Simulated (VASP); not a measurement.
Wanted: the native input for a VASP 6.6.1 run.

- Task: single point
- Functional: LDA
- Potentials or basis: VASP PAW LDA potentials, release 64 (Mg_sv, O)
- Cutoff: 600 eV
- k mesh: 8 × 8 × 8
- Occupations: gaussian, width 0.01 eV
- Spin: no spin polarisation
- Dipole correction: no
- Further INCAR settings: ALGO = Normal; EDIFF = 1e-06; NBANDS = 15

The structure of MgO (Periclase) lies in POSCAR:

```
MgO
1.0
    0.0000000000      2.0796027768      2.0796027768
    2.0796027768      0.0000000000      2.0796027768
    2.0796027768      2.0796027768      0.0000000000
Mg O
1 1
Direct
    0.0000000000      0.0000000000      0.0000000000
    0.5000000000      0.5000000000      0.5000000000
```

The input as run:

INCAR

```
SYSTEM = MgO
PREC = Accurate
ENCUT = 600
EDIFF = 1E-6
ISMEAR = 0
SIGMA = 0.01
LREAL = .FALSE.
LASPH = .TRUE.
NELM = 120
ALGO = Normal
ISIF = 2
LWAVE = .FALSE.
LCHARG = .FALSE.
GGA = CA
NBANDS = 15
GGA_COMPAT = .FALSE.
```

KPOINTS

```
regular mesh
0
G
  8 8 8
  0 0 0
```

Potentials or basis: VASP PAW LDA potentials, release 64 (Mg_sv, O).

Launch:

```bash
$ cat potpaw_LDA.64/Mg_sv/POTCAR potpaw_LDA.64/O/POTCAR > POTCAR
$ mpirun -np 1 vasp_std > vasp.out
```

It gave:

```
Pressure               : 0.4 GPa
Band gap on the k mesh : 5.06 eV, direct
```

Caveat: the cutoff is under 1.25 times the usual one of these potentials, so pressure, stress and relaxed cells hold a basis-set (Pulay) error.

Wall time 10 s on 1 thread of AMD EPYC 7R43 64-Core Processor (Zen 3), on a shared host, peak memory 0.09 GiB.

A closer look at the VASP input:

There is a fault in the input of the VASP run above. ENCUT = 600 eV leaves little margin over the default cutoff (ENMAX) of the Mg_sv potential. An incomplete basis shows most in the stress, where it acts as a false pressure (Pulay stress), and so also in a relaxed cell. The usual choice for stresses is about 1.3 times the largest ENMAX.

The run was repeated with this line in the INCAR, all else as before:

```
ENCUT = 650
```

|  | first run | second run |
| --- | --- | --- |
| pressure (GPa) | 0.39 | 0.00 |
| gap on the k mesh (eV) | 5.06 | 5.06 |

With the change the pressure falls by 0.39 GPa. As far as this setting goes, the second run's values are the better ones. The other settings and the input cell are as before, and weren't tested.

Both runs used VASP 6.6.1, the later one in a build with local bug fixes that don't change this comparison. The second took 3.4 s on one core of an Intel Xeon 6975P-C, on a shared host.
